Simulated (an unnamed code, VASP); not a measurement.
**Two plane-wave programs on MgO**

```
CELL_PARAMETERS angstrom
3.02616 0.00000 0.00000
-1.51308 2.62073 0.00000
0.00000 0.00000 2.63948
ATOMIC_POSITIONS crystal
Mg 0.00000 0.00000 0.00000
O 0.33333 0.66667 0.50000
```

Change from the starting cell: strain +0.030 along x and y, -0.015 along z, atoms carried along.

Alike in both runs: task single point; functional LDA; k mesh 9 × 9 × 8; occupations gaussian, width 0.05 eV; no spin polarisation.

|  | VASP | unnamed code |
| --- | --- | --- |
| version | VASP 6.6.1 | unnamed code |
| potentials or method | VASP PAW LDA potentials, release 64 (Mg_sv, O), cutoff 600 eV | scalar-relativistic, plane waves, PAW |
| valence electrons in the cell | 16 | 16 |

|  | VASP | unnamed code | unnamed code less VASP |
| --- | --- | --- | --- |
| gap on the k mesh at the Fermi level (eV) | 2.36 | 2.34 | -0.023 |
| least direct gap on the mesh (eV) | 2.68 | 2.65 | -0.022 |

LDA's correlation is that of Perdew and Zunger in VASP and of Perdew and Wang (1992) in the unnamed code.

Noted on VASP's run: the cutoff is short for stress, so the pressure is rough.

A closer look at the VASP input:

A setting needs another look in the VASP run above. ENCUT = 600 eV leaves little margin over the default cutoff (ENMAX) of the Mg_sv potential. An incomplete basis shows most in the stress, where it acts as a false pressure (Pulay stress), and so also in a relaxed cell. The usual choice for stresses is about 1.3 times the largest ENMAX.

So the calculation was run again with this line in the INCAR, and nothing else changed:

```
ENCUT = 650
```

|  | first run | second run |
| --- | --- | --- |
| pressure (GPa) | -13.04 | -13.35 |
| gap on the k mesh (eV) | 2.36 | 2.36 |

With the change the pressure falls by 0.31 GPa. As far as this setting goes, the second run's values are the better ones. The other settings and the input cell are as before, and weren't tested.

Both runs used VASP 6.6.1, the later one in a build with local bug fixes that don't change this comparison.

Command line of the VASP run:

```sh
cat potpaw_LDA.64/Mg_sv/POTCAR potpaw_LDA.64/O/POTCAR > POTCAR
mpirun -np 1 vasp_std > vasp.out
```
